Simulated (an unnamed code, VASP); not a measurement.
One calculation of K3TaO3, two programs

The input INCAR:

```
SYSTEM = K3TaO3
PREC = Accurate ; ENCUT = 700
EDIFF = 1E-7 ; ISMEAR = 0
SIGMA = 0.15 ; LREAL = .False.
LASPH = .True. ; NELM = 120
ALGO = Normal ; ISIF = 3
LWAVE = .False. ; LCHARG = .False.
GGA = PE ; IBRION = 2
NSW = 36 ; EDIFFG = -0.08
GGA_COMPAT = .False. ; NELMIN = 4
```

The input KPOINTS:

```
regular mesh
0
Gamma
  2 2 3
  0 0 0
```

The input POSCAR:

```
K3TaO3
1.0
    6.3544578200      0.0000000000      0.0000000000
   -3.1772289100      5.5031219000      0.0000000000
    0.0000000000      0.0000000000      5.1284649800
K Ta O
3 1 3
Direct
    0.5000000000      0.0000000000      0.5000000000
    0.0000000000      0.5000000000      0.5000000000
    0.5000000000      0.5000000000      0.5000000000
    0.0000000000      0.0000000000      0.5000000000
    0.5000000000      0.0000000000      0.0000000000
    0.0000000000      0.5000000000      0.0000000000
    0.5000000000      0.5000000000      0.0000000000
```

Input for the unnamed code:

```yaml
crystal:
  lattice:
    - [6.35445782, 0.0, 0.0]
    - [-3.17722891, 5.5031219, 0.0]
    - [0.0, 0.0, 5.12846498]
  atoms:
    - { symbol: K, position: [0.5, 0.0, 0.5] }
    - { symbol: K, position: [0.0, 0.5, 0.5] }
    - { symbol: K, position: [0.5, 0.5, 0.5] }
    - { symbol: Ta, position: [0.0, 0.0, 0.5] }
    - { symbol: O, position: [0.5, 0.0, 0.0] }
    - { symbol: O, position: [0.0, 0.5, 0.0] }
    - { symbol: O, position: [0.5, 0.5, 0.0] }
basis:
  ecutwfc: 420
kpoints:
  mp_grid: { grid: [2, 2, 3] }
hamiltonian:
  xc: pbe
scf:
  occupations: { method: gaussian, width: 0.15 }
  lower_state_search: "off"
output:
  forces: true
  stress: true
  eigenvalues: true
relax:
  adjacent_minimum: "off"
  f_tol: 0.08
  max_steps: 16
  cell: { stress_tol: 0.8 }
```

Alike in both runs: task relaxation of cell and atoms; functional PBE; k mesh 2 × 2 × 3; occupations gaussian, width 0.15 eV; no spin polarisation.

|  | VASP | unnamed code |
| --- | --- | --- |
| version | VASP 6.6.1 | unnamed code |
| potentials or method | VASP PAW PBE potentials, release 64 (K_sv, Ta_sv_GW, O) | scalar-relativistic, plane waves, PAW |
| plane-wave cutoff (eV) | 700 | 420 |
| valence electrons in the cell | 58 | 58 |

```csv
,VASP,unnamed code,unnamed code less VASP
"gap on the k mesh at the Fermi level, each at its own relaxed structure (eV)",none,none,-
relaxed volume (Å³/atom),35.97,33.00,-2.975
relaxed length of the cell vector where the two differ most in proportion (Å),8.088,7.779,-0.3091
```

A gap of «none» marks a metal or a gap that the smearing closes. One of these differences is far larger than is usual between the two programs; its cause wasn't traced.

The k mesh is coarse, so the values compare programs but aren't converged. Neither program's run includes spin-orbit coupling. Noted on VASP's run: the volume moved by over 15 %.

How long it took:

|  | unnamed code | VASP |
| --- | --- | --- |
| wall time | 35 s | not given |
| run on | 1 thread | 1 core |
| processor | AMD EPYC 7R43 (Zen 3) | Intel Xeon Platinum 8259CL (Skylake/Cascade Lake) |
| launch command | `dft run input.yaml --threads 1 --pin off --max-ram 2560MiB --backend cpu --events-out ev --progress --plain --runs-dir out` | `mpirun -np 1 vasp_std > vasp.out` |

Each time is that of a single run on a host shared with other jobs, which can slow it. The unnamed code's time covers its whole relaxation, of 11 steps. The unnamed code was a development build. These times show the scale of the cost.

Refining the calculation:

There is a warning in the output of the VASP run above:

```
Your highest band is occupied at some k-points! Unless you are
performing a calculation for an insulator or semiconductor, without
unoccupied bands, you have included TOO FEW BANDS!! Please increase
the parameter NBANDS in file INCAR to ensure that the highest band
is unoccupied at all k-points. It is always recommended to include
a few unoccupied bands to accelerate the convergence of
molecular-dynamics runs (even for insulators or semiconductors),
since the presence of unoccupied bands improves wavefunction
prediction and helps to suppress 'band-crossings'.
```

With 34 bands the highest one wasn't always empty. A run without an empty band can't tell whether further states should be occupied, and if they should, its results are off.

The run was repeated with this line in the INCAR, all else as before:

```
NBANDS = 48
```

The warning no longer appears.

|  | first run | second run |
| --- | --- | --- |
| relaxed volume per atom (Å³) | 35.97 | 35.96 |
| relaxed length of the first cell vector (Å) | 8.088 | 8.087 |

Here the values hardly move, which could only be known by checking.

Both runs used VASP 6.6.1, the later one in a build with local bug fixes.
